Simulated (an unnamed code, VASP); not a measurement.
# W2N in two plane-wave programs

Wanted: the spread between two codes on one cell, functional and k mesh. The cell is taken from a series of runs on this material, whose earlier steps may have relaxed, scaled, displaced or heated it; both programs get it as it stands.

Main program and level: unnamed code; plane waves, with VASP 6.6.1 beside it; PBE.

## Step 1: The structure

The cell holds 3 atoms: 1 N and 2 W. Cell: a = 2.863 Å, b = 2.801 Å, c = 29.624 Å, α = 90.0°, β = 90.0°, γ = 120.7°. Vacuum lies along c.

Coordinates:

```cif
data_structure
_symmetry_space_group_name_H-M 'P 1'
_symmetry_Int_Tables_number 1
_cell_length_a 2.8631
_cell_length_b 2.8008
_cell_length_c 29.6237
_cell_angle_alpha 90.000
_cell_angle_beta 90.000
_cell_angle_gamma 120.739
_cell_volume 204.17
loop_
_atom_site_label
_atom_site_type_symbol
_atom_site_fract_x
_atom_site_fract_y
_atom_site_fract_z
_atom_site_occupancy
N1 N 0.00000 0.00000 0.33757 1
W2 W 0.33680 0.67361 0.38553 1
W3 W 0.66320 0.32639 0.28961 1
```

## Step 2: VASP: zone-centre phonons, PBE

Second derivatives magnify differences that forces hide, and they need a tight electronic threshold.

Lines of VASP's logs that name or quote its potential files are left out.

File INCAR:

```
SYSTEM = W2N
PREC = Accurate
ENCUT = 600
EDIFF = 1E-08
NELM = 120
ISMEAR = 1
SIGMA = 0.2
LREAL = .FALSE.
ALGO = Normal
GGA = PE
NBANDS = 14
LASPH = .TRUE.
LORBIT = 11
LWAVE = .FALSE.
LCHARG = .FALSE.
ISIF = 2
LDIPOL = .TRUE.
IDIPOL = 3
DIPOL = 0.5 0.5 0.338
LVHAR = .TRUE.
IBRION = 8
GGA_COMPAT = .FALSE.
NELMDL = -8
KPAR = 2
```

File POSCAR:

```
W2N
1.0
    2.8630638329      0.0000000000      0.0000000000
   -1.4315319165      2.4072679729      0.0000000000
    0.0000000000      0.0000000000     29.6237063742
N W
1 2
Direct
    0.0000000000      0.0000000000      0.3375674831
    0.3368043233      0.6736086466      0.3855264073
    0.6631956767      0.3263913534      0.2896085589
```

File KPOINTS:

```
Automatic mesh
0
Gamma
18 18 1
0 0 0
```

Potentials, in the order of the species: N and W (PBE family, release 64).

On the command line:

```
$ mpirun -np 2 vasp_std
```

Numbers of over 12 decimals in the logs are rounded to 6 here.

The log of the run:

```text
[banner, memory and clock lines left out]
running    2 mpi-ranks, on    1 nodes
 distrk:  each k-point on    1 cores,    2 groups
 distr:  one band on    1 cores,    1 groups

 POSCAR found type information on POSCAR N W
 POSCAR found :  2 types and       3 ions
 LDA part: xc-table for (Slater+PW92), standard interpolation
 POSCAR, INCAR and KPOINTS ok, starting setup
 FFT: planning ... GRIDC
 FFT: planning ... GRID_SOFT
 FFT: planning ... GRID
 WAVECAR not read
 entering main loop
       N       E                     dE             d eps       ncg     rms          rms(c)
DAV:   1     0.126023997757E+03    0.12602E+03   -0.59133E+03  2548   0.953E+02
DAV:   2    -0.174396062668E+02   -0.14346E+03   -0.13603E+03  4512   0.195E+02
DAV:   3    -0.345124634922E+02   -0.17073E+02   -0.16624E+02  3612   0.822E+01
DAV:   4    -0.351234206722E+02   -0.61096E+00   -0.59568E+00  3602   0.176E+01
DAV:   5    -0.351409071040E+02   -0.17486E-01   -0.17459E-01  3736   0.247E+00
DAV:   6    -0.351414593032E+02   -0.55220E-03   -0.55199E-03  3874   0.366E-01
DAV:   7    -0.351414676920E+02   -0.83888E-05   -0.83886E-05  3726   0.401E-02
DAV:   8    -0.351414679177E+02   -0.22573E-06   -0.22577E-06  3856   0.513E-03    0.322E+01
DAV:   9    -0.319241638362E+02    0.32173E+01   -0.15318E+01  3720   0.280E+01    0.126E+01
DAV:  10    -0.315549672642E+02    0.36920E+00   -0.25518E+00  3434   0.129E+01    0.727E+00
DAV:  11    -0.314568135339E+02    0.98154E-01   -0.50407E-01  3594   0.583E+00    0.106E+00
DAV:  12    -0.314474858594E+02    0.93277E-02   -0.45848E-02  3242   0.164E+00    0.619E-01
DAV:  13    -0.314467797425E+02    0.70612E-03   -0.42432E-03  3520   0.469E-01    0.782E-02
DAV:  14    -0.314466639620E+02    0.11578E-03   -0.28375E-04  3332   0.140E-01    0.331E-02
[...]
DAV:  22    -0.314467465274E+02   -0.59242E-05   -0.27227E-07  2900   0.140E-03    0.200E-04
DAV:  23    -0.314467490579E+02   -0.25305E-05   -0.51389E-08  2560   0.604E-04    0.115E-04
DAV:  24    -0.314467506126E+02   -0.15547E-05   -0.42098E-08  2566   0.506E-04    0.697E-05
DAV:  25    -0.314467510858E+02   -0.47322E-06   -0.83056E-09  2266   0.280E-04    0.119E-04
DAV:  26    -0.314467512824E+02   -0.19657E-06   -0.27810E-09  2084   0.188E-04    0.105E-04
DAV:  27    -0.314467513205E+02   -0.38182E-07   -0.42111E-10  1622   0.763E-05    0.107E-05
DAV:  28    -0.314467513467E+02   -0.26134E-07   -0.30594E-10  1640   0.555E-05    0.976E-06
DAV:  29    -0.314467513541E+02   -0.73951E-08   -0.46135E-11  1442   0.287E-05
   1 F= -.31446751E+02 E0= -.31447236E+02  d E =0.145542E-02
 Linear response reoptimize wavefunctions to high precision
DAV:   1    -0.314467513565E+02   -0.23890E-08   -0.61889E-12  1970   0.169E-05
DAV:   2    -0.314467513564E+02    0.30013E-10    0.25252E-11  1436   0.692E-06
 Linear response DOF=           6
 Linear response progress:
  Degree of freedom:   1/  6
       N       E                     dE             d eps       ncg     rms          rms(c)
RMM:   1    -0.224416306585E+00   -0.22442E+00    0.21074E-01  5815   0.319E+00
RMM:   2    -0.225778435550E+00   -0.13621E-02   -0.99885E-03  4145   0.702E-01    0.258E-01
RMM:   3    -0.226909778303E+00   -0.11313E-02   -0.13537E-03  4283   0.211E-01    0.141E-01
RMM:   4    -0.228548183500E+00   -0.16384E-02   -0.59749E-04  3912   0.157E-01    0.268E-02
RMM:   5    -0.228473681136E+00    0.74502E-04   -0.41940E-05  4620   0.419E-02    0.430E-03
RMM:   6    -0.228425079693E+00    0.48601E-04   -0.26972E-06  4584   0.873E-03    0.970E-04
RMM:   7    -0.228413208647E+00    0.11871E-04   -0.15535E-07  4703   0.183E-03    0.406E-04
RMM:   8    -0.228413290996E+00   -0.82349E-07    0.16576E-08  4763   0.506E-04    0.912E-05
RMM:   9    -0.228413484908E+00   -0.19391E-06   -0.70549E-08  4904   0.154E-04    0.252E-05
RMM:  10    -0.228413327951E+00    0.15696E-06   -0.20031E-08  4846   0.625E-05    0.937E-06
RMM:  11    -0.228413375512E+00   -0.47561E-07    0.13555E-09  4786   0.360E-05    0.336E-06
RMM:  12    -0.228413404545E+00   -0.29033E-07   -0.38156E-09  4996   0.241E-05    0.908E-07
RMM:  13    -0.228413406046E+00   -0.15013E-08   -0.26101E-09  4227   0.196E-05    0.473E-07
 first order change of Fermi-energy   0.30529E-02
 force on displaced ion       1 direction 1 :  -4.238   0.000   0.000
 Linear response progress:
  Degree of freedom:   2/  6
       N       E                     dE             d eps       ncg     rms          rms(c)
RMM:   1    -0.225026476309E+00   -0.22503E+00    0.19483E-01  5768   0.318E+00
RMM:   2    -0.225588060800E+00   -0.56158E-03   -0.10243E-02  4120   0.692E-01    0.255E-01
RMM:   3    -0.226774616508E+00   -0.11866E-02   -0.14114E-03  4260   0.210E-01    0.139E-01
RMM:   4    -0.228502560744E+00   -0.17279E-02   -0.58342E-04  3946   0.156E-01    0.474E-02
RMM:   5    -0.228484275819E+00    0.18285E-04   -0.10309E-04  4350   0.567E-02    0.343E-02
RMM:   6    -0.228388886519E+00    0.95389E-04   -0.17480E-05  3998   0.259E-02    0.286E-03
RMM:   7    -0.228337279744E+00    0.51607E-04   -0.21658E-06  4548   0.690E-03    0.755E-04
RMM:   8    -0.228336270854E+00    0.10089E-05   -0.13466E-07  4747   0.159E-03    0.344E-04
RMM:   9    -0.228334283457E+00    0.19874E-05    0.18920E-08  4713   0.526E-04    0.101E-04
RMM:  10    -0.228334959336E+00   -0.67588E-06   -0.41055E-08  4787   0.185E-04    0.342E-05
[...]
RMM:  13    -0.269083675693E+00    0.30759E-05   -0.27930E-07  4735   0.106E-03    0.163E-04
RMM:  14    -0.269082375061E+00    0.13006E-05    0.67961E-08  4644   0.477E-04    0.739E-05
RMM:  15    -0.269080780867E+00    0.15942E-05   -0.51381E-08  4656   0.391E-04    0.341E-05
RMM:  16    -0.269079750370E+00    0.10305E-05   -0.96664E-09  4580   0.185E-04    0.236E-05
RMM:  17    -0.269079484346E+00    0.26602E-06    0.78837E-08  4556   0.974E-05    0.616E-06
RMM:  18    -0.269079501254E+00   -0.16907E-07    0.38018E-08  4637   0.624E-05    0.948E-06
RMM:  19    -0.269079555642E+00   -0.54388E-07   -0.51751E-09  4630   0.328E-05    0.722E-06
RMM:  20    -0.269079647415E+00   -0.91773E-07   -0.21327E-08  4427   0.204E-05    0.468E-06
RMM:  21    -0.269079832038E+00   -0.18462E-06   -0.12139E-08  4273   0.204E-05    0.281E-06
RMM:  22    -0.269079909168E+00   -0.77130E-07   -0.11870E-08  4429   0.163E-05    0.114E-06
RMM:  23    -0.269079931546E+00   -0.22378E-07   -0.82069E-09  4244   0.137E-05    0.413E-07
RMM:  24    -0.269079936267E+00   -0.47208E-08   -0.83202E-09  3499   0.134E-05    0.257E-07
 first order change of Fermi-energy   0.61641E-02
 force on displaced ion       1 direction 3 :   0.000  -0.222 -15.043
 Linear response progress:
  Degree of freedom:   4/  6
       N       E                     dE             d eps       ncg     rms          rms(c)
RMM:   1    -0.109750330324E+00   -0.10975E+00   -0.98659E-02  7717   0.201E+00
RMM:   2    -0.107050665763E+00    0.26997E-02   -0.44578E-03  7061   0.430E-01    0.197E-01
RMM:   3    -0.106049212013E+00    0.10015E-02   -0.64808E-04  7622   0.132E-01    0.117E-01
RMM:   4    -0.105493455539E+00    0.55576E-03   -0.62191E-04  7494   0.149E-01    0.320E-02
RMM:   5    -0.105485887828E+00    0.75677E-05   -0.61476E-05  8232   0.344E-02    0.232E-02
RMM:   6    -0.105480211744E+00    0.56761E-05   -0.10025E-05  7785   0.157E-02    0.226E-03
RMM:   7    -0.105482162988E+00   -0.19512E-05   -0.12037E-06  8639   0.396E-03    0.779E-04
RMM:   8    -0.105481259229E+00    0.90376E-06   -0.70611E-08  8627   0.107E-03    0.292E-04
RMM:   9    -0.105480905510E+00    0.35372E-06    0.74148E-08  8664   0.388E-04    0.626E-05
RMM:  10    -0.105480698758E+00    0.20675E-06   -0.36951E-08  8743   0.156E-04    0.243E-05
RMM:  11    -0.105480712920E+00   -0.14162E-07   -0.27486E-08  8859   0.592E-05    0.829E-06
RMM:  12    -0.105480729271E+00   -0.16350E-07    0.95815E-10  8941   0.290E-05    0.284E-06
RMM:  13    -0.105480733996E+00   -0.47256E-08   -0.20325E-09  8948   0.168E-05    0.749E-07
 first order change of Fermi-energy  -0.20020E-02
 force on displaced ion       2 direction 1 :  -3.325   0.007   0.008
 Linear response progress:
  Degree of freedom:   5/  6
       N       E                     dE             d eps       ncg     rms          rms(c)
RMM:   1    -0.110254196814E+00   -0.11025E+00   -0.10017E-01  4277   0.202E+00
RMM:   2    -0.107432569686E+00    0.28216E-02   -0.43805E-03  3909   0.429E-01    0.200E-01
RMM:   3    -0.106346714822E+00    0.10859E-02   -0.65711E-04  4163   0.136E-01    0.118E-01
RMM:   4    -0.105731787633E+00    0.61493E-03   -0.65926E-04  4114   0.155E-01    0.189E-02
RMM:   5    -0.105746912523E+00   -0.15125E-04   -0.41168E-05  4687   0.228E-02    0.645E-03
RMM:   6    -0.105751224948E+00   -0.43124E-05   -0.55610E-06  4530   0.978E-03    0.794E-03
RMM:   7    -0.105748058523E+00    0.31664E-05   -0.12139E-06  4289   0.558E-03    0.997E-04
RMM:   8    -0.105747832163E+00    0.22636E-06   -0.16337E-07  4734   0.137E-03    0.616E-04
RMM:   9    -0.105746947909E+00    0.88425E-06   -0.21115E-09  4596   0.602E-04    0.133E-04
RMM:  10    -0.105746769653E+00    0.17826E-06   -0.23211E-08  5055   0.214E-04    0.432E-05
RMM:  11    -0.105746687067E+00    0.82587E-07    0.44398E-09  4690   0.933E-05    0.105E-05
RMM:  12    -0.105746702468E+00   -0.15401E-07    0.21566E-08  5101   0.396E-05    0.634E-06
RMM:  13    -0.105746711314E+00   -0.88459E-08   -0.69610E-09  4596   0.335E-05    0.252E-06
 first order change of Fermi-energy  -0.59238E-01
 force on displaced ion       2 direction 2 :   0.000  -3.662  -0.443
 Linear response progress:
  Degree of freedom:   6/  6
       N       E                     dE             d eps       ncg     rms          rms(c)
RMM:   1    -0.185209873525E+00   -0.18521E+00   -0.16871E-02  6737   0.282E+00
RMM:   2    -0.179223729677E+00    0.59861E-02   -0.15325E-02  4091   0.103E+00    0.863E-01
RMM:   3    -0.486921542420E+00   -0.30770E+00   -0.30141E-01  5719   0.217E+00    0.274E+00
[... 6 lines left out ...]
RMM:  10    -0.148303046476E+00   -0.52039E-04   -0.22673E-06  4559   0.451E-03    0.990E-04
RMM:  11    -0.148310697312E+00   -0.76508E-05   -0.23781E-07  4741   0.225E-03    0.478E-04
RMM:  12    -0.148325578907E+00   -0.14882E-04   -0.15585E-06  4588   0.211E-03    0.257E-04
RMM:  13    -0.148324496498E+00    0.10824E-05   -0.60226E-07  4726   0.111E-03    0.169E-04
RMM:  14    -0.148321866137E+00    0.26304E-05   -0.47511E-08  4697   0.970E-04    0.840E-05
[...]
RMM:  18    -0.148318699493E+00    0.10986E-06   -0.10026E-09  4525   0.849E-05    0.944E-06
RMM:  19    -0.148318715474E+00   -0.15982E-07   -0.31913E-08  4737   0.456E-05    0.805E-06
RMM:  20    -0.148318827503E+00   -0.11203E-06   -0.17924E-08  4530   0.339E-05    0.627E-06
RMM:  21    -0.148319043808E+00   -0.21631E-06   -0.86527E-09  4393   0.250E-05    0.454E-06
RMM:  22    -0.148319251725E+00   -0.20792E-06   -0.26164E-09  4252   0.228E-05    0.199E-06
RMM:  23    -0.148319314462E+00   -0.62737E-07    0.12639E-09  4563   0.181E-05    0.753E-07
RMM:  24    -0.148319346562E+00   -0.32100E-07   -0.14869E-09  4101   0.167E-05    0.178E-07
RMM:  25    -0.148319343876E+00    0.26861E-08   -0.11854E-09  2518   0.151E-05    0.111E-07
 first order change of Fermi-energy  -0.59124E+00
 force on displaced ion       2 direction 3 :   0.000  -0.409 -12.872
 Linear response finished
```

From OUTCAR (step 2):

```text
ion  position               nearest neighbor table
   1  0.000  0.000  0.338-   2 2.16   3 2.16   2 2.16   3 2.16   2 2.16   3 2.16
   2  0.337  0.674  0.386-   1 2.16   1 2.16   1 2.16   3 3.25   3 3.29   3 3.29
   3  0.663  0.326  0.290-   1 2.16   1 2.16   1 2.16   2 3.25   2 3.29   2 3.29

  LATTYP: Found a base centered orthorhombic cell.
 ALAT       =     2.8630638329
 B/A-ratio  =     1.6816027259
 C/A-ratio  =    10.3468550138

 Subroutine GETGRP returns: Found  4 space group operations
 (whereof  2 operations were pure point group operations)

The static configuration has the point symmetry C_1h.
 The point group associated with its full space group is C_2h.

 Found     91 irreducible k-points:

   k-points           NKPTS =     91   k-points in BZ     NKDIM =     91   number of bands    NBANDS=     14

   dimension x,y,z NGX =    24 NGY =   24 NGZ =  240
   dimension x,y,z NGXF=    48 NGYF=   48 NGZF=  480

   ENCUT  =  600.0 eV  44.10 Ry    6.64 a.u.   5.72  5.59 59.17*2*pi/ulx,y,z

   NELECT =      17.0000    total number of electrons

 k-points in reciprocal lattice and weights: Automatic mesh
   0.00000000  0.00000000  0.00000000       0.003
   0.05555556  0.00000000  0.00000000       0.012
   0.11111111  0.00000000  0.00000000       0.012
   0.16666667  0.00000000  0.00000000       0.012
   0.22222222  0.00000000  0.00000000       0.012
   0.27777778  0.00000000  0.00000000       0.012
   0.33333333  0.00000000  0.00000000       0.012
   0.38888889  0.00000000  0.00000000       0.012
   0.44444444  0.00000000  0.00000000       0.012
[...]
0.11111111  0.44444444  0.00000000       0.006
   0.00000000  0.50000000  0.00000000       0.003

 dipolmoment           0.000000      0.000000      0.000000 electrons x Angstroem

 average (electrostatic) potential at core
       1 -73.4877       2 -49.1179       3 -49.1179

  Total       -3.0950749     -1.5531420     -0.1084867      0.0000000      0.0016318     -0.0000000
  in kB      -24.2877276    -12.1878440     -0.8513187      0.0000000      0.0128048     -0.0000000
  external PRESSURE =     -12.4422968 kB  Pullay stress =       0.0000000 kB

  energy-cutoff  :      600.00
  volume of cell :      204.17
      direct lattice vectors                 reciprocal lattice vectors
     2.863063833  0.000000000  0.000000000     0.349276180  0.207704338  0.000000000
    -1.431531917  2.407267973  0.000000000     0.000000000  0.415408675  0.000000000
     0.000000000  0.000000000 29.623706374     0.000000000  0.000000000  0.033756748

 POSITION                                       TOTAL-FORCE (eV/Angst)
 -----------------------------------------------------------------------------------
      0.00000      0.00000     10.00000         0.000000      0.000000      0.000000
     -0.00000      1.62156     11.42072        -0.000000      0.000603     -0.025748
      1.43153      0.78571      8.57928         0.000000     -0.000603      0.025748
 -----------------------------------------------------------------------------------
    total drift:                               -0.000000      0.000000     -0.000000

 Eigenvectors and eigenvalues of the dynamical matrix
 ----------------------------------------------------

   1 f  =   16.762856 THz   105.324131 2PiTHz  559.148691 cm-1    69.325571 meV
             X         Y         Z           dx          dy          dz
      0.000000  0.000000 10.000000    -0.000000    0.020717    0.966776
     -0.000000  1.621557 11.420721     0.000000   -0.003159   -0.180131
      1.431532  0.785711  8.579279     0.000000   -0.003159   -0.180131

   2 f  =    8.763869 THz    55.065015 2PiTHz  292.331215 cm-1    36.244435 meV
             X         Y         Z           dx          dy          dz
      0.000000  0.000000 10.000000    -0.981429    0.000000   -0.000000
     -0.000000  1.621557 11.420721     0.135642   -0.000000    0.000000
      1.431532  0.785711  8.579279     0.135642   -0.000000    0.000000

   3 f  =    8.374243 THz    52.616918 2PiTHz  279.334664 cm-1    34.633069 meV
             X         Y         Z           dx          dy          dz
      0.000000  0.000000 10.000000     0.000000    0.981400   -0.019912
     -0.000000  1.621557 11.420721    -0.000000   -0.134906    0.005369
      1.431532  0.785711  8.579279    -0.000000   -0.134906    0.005369

   4 f  =    4.144961 THz    26.043558 2PiTHz  138.261015 cm-1    17.142173 meV
             X         Y         Z           dx          dy          dz
      0.000000  0.000000 10.000000    -0.000000   -0.000000    0.000000
     -0.000000  1.621557 11.420721    -0.000000    0.064991    0.704114
      1.431532  0.785711  8.579279     0.000000   -0.064991   -0.704114

   5 f  =    2.663122 THz    16.732890 2PiTHz   88.832196 cm-1    11.013784 meV
             X         Y         Z           dx          dy          dz
      0.000000  0.000000 10.000000     0.000000    0.000000   -0.000000
     -0.000000  1.621557 11.420721     0.000000   -0.704114    0.064991
      1.431532  0.785711  8.579279    -0.000000    0.704114   -0.064991

   6 f  =    2.452142 THz    15.407262 2PiTHz   81.794649 cm-1    10.141239 meV
             X         Y         Z           dx          dy          dz
      0.000000  0.000000 10.000000     0.000000    0.000000    0.000000
     -0.000000  1.621557 11.420721     0.707107    0.000000   -0.000000
      1.431532  0.785711  8.579279    -0.707107   -0.000000    0.000000

   7 f/i=    0.002727 THz     0.017135 2PiTHz    0.090968 cm-1     0.011279 meV
             X         Y         Z           dx          dy          dz
      0.000000  0.000000 10.000000     0.191827   -0.000000    0.000000
     -0.000000  1.621557 11.420721     0.693975   -0.000000    0.000000
      1.431532  0.785711  8.579279     0.693975   -0.000000    0.000000

   8 f/i=    0.005709 THz     0.035873 2PiTHz    0.190447 cm-1     0.023612 meV
             X         Y         Z           dx          dy          dz
      0.000000  0.000000 10.000000     0.000000    0.190849   -0.001255
     -0.000000  1.621557 11.420721     0.000000    0.694094   -0.004566
      1.431532  0.785711  8.579279     0.000000    0.694094   -0.004566

   9 f/i=    1.090160 THz     6.849680 2PiTHz   36.363838 cm-1     4.508539 meV
             X         Y         Z           dx          dy          dz
      0.000000  0.000000 10.000000     0.000000    0.000974   -0.254845
     -0.000000  1.621557 11.420721     0.000000   -0.004863   -0.683742
      1.431532  0.785711  8.579279     0.000000   -0.004863   -0.683742

 ELASTIC MODULI CONTR FROM IONIC RELAXATION (kBar)
 Direction    XX          YY          ZZ          XY          YZ          ZX
 --------------------------------------------------------------------------------
 XX        -406.9582   -328.4345   -384.2321      0.0000     29.0006     -0.0000
 YY        -328.4345   -358.6691   -375.9055      0.0000    -46.0063      0.0000
 ZZ        -384.2321   -375.9055   -409.0454      0.0000    -21.4197      0.0000
 XY           0.0000      0.0000      0.0000     -9.4680      0.0000     31.2444
 YZ          29.0006    -46.0063    -21.4197      0.0000    -53.5363      0.0000
 ZX          -0.0000      0.0000      0.0000     31.2444      0.0000   -103.1066
 --------------------------------------------------------------------------------

 vacuum level on the upper side and lower side of the slab         2.573         2.573
```

This run has no spin polarisation, so a moment on W, if there is one, isn't seen. Its electron count is odd, so without a moment it is a metal by construction. Energies printed during the response cycles are not total energies of the cell. The data set W keeps the semicore shell frozen, which is cheaper and a little less accurate.

## Going back: the dipole correction in a response run

The input of VASP's phonon run in step 2 combines linear response (IBRION = 8) with the dipole correction (LDIPOL). VASP doesn't warn of that, but in this version the combination can spoil the modes that move atoms along the normal. The modes show it: a free slab can be moved in any direction at no cost, so three of them must be zero, yet only two lie within 10 cm⁻¹ of zero.

The rerun leaves the dipole correction out. Changes to INCAR:

```diff
-LDIPOL = .TRUE.
-IDIPOL = 3
-DIPOL = 0.5 0.5 0.338
-LVHAR = .TRUE.
-KPAR = 2
+KPAR = 8
```

KPAR shares the k points among the ranks. The runs side by side:

| run | LDIPOL |
| --- | --- |
| first run | on |
| rerun | off |
| finite displacements | on |

The modes in cm⁻¹, with imaginary ones negative and each column sorted, so that a row need not be the same vibration throughout:

| no. | first run | rerun | finite displacements |
| --- | --- | --- | --- |
| 1 | -36.4 | -0.5 | -0.1 |
| 2 | -0.2 | -0.3 | 0.0 |
| 3 | -0.1 | -0.1 | 0.0 |
| 4 | 81.8 | 81.8 | 81.6 |
| 5 | 88.8 | 88.8 | 88.8 |
| 6 | 138.3 | 138.3 | 138.2 |
| 7 | 279.3 | 279.3 | 278.7 |
| 8 | 292.3 | 292.3 | 292.1 |
| 9 | 559.1 | 605.7 | 605.6 |

Finite displacements (IBRION = 6) are an independent check, and do work with the dipole correction. Row by row, the rerun and that check differ by at most 0.7 cm⁻¹. Differences are taken before rounding. The first run was on 2 MPI ranks of Intel Xeon Platinum 8488C (Sapphire Rapids), shared host. The new runs used another build of VASP 6.6.1, on 8 MPI ranks of AMD EPYC (Zen 4) in a virtual machine, shared host.

Row by row, the first run and the rerun differ most at no. 1 (-36.4 against -0.5 cm⁻¹) and no. 9 (559.1 against 605.7 cm⁻¹). These values supersede the first ones. Other numbers and conclusions above still rest on the first settings, and may be off too.

(Continued in part 2 of 2.)

[Lines on the potential files, build, host, timing and source positions are cut from VASP's logs without a mark.]

[Logs are printed without paths, hosts, clocks, repeated set-up lines and the standing remarks that a program may print on its own settings, such as how far it seeks lower states.]

[Hosts, paths, dates, database ids (printed as entryN), source tags and the programs' standing remarks are cut or masked in the printed files.]

[VASP runs that did not converge can be left out without a line of their own.]
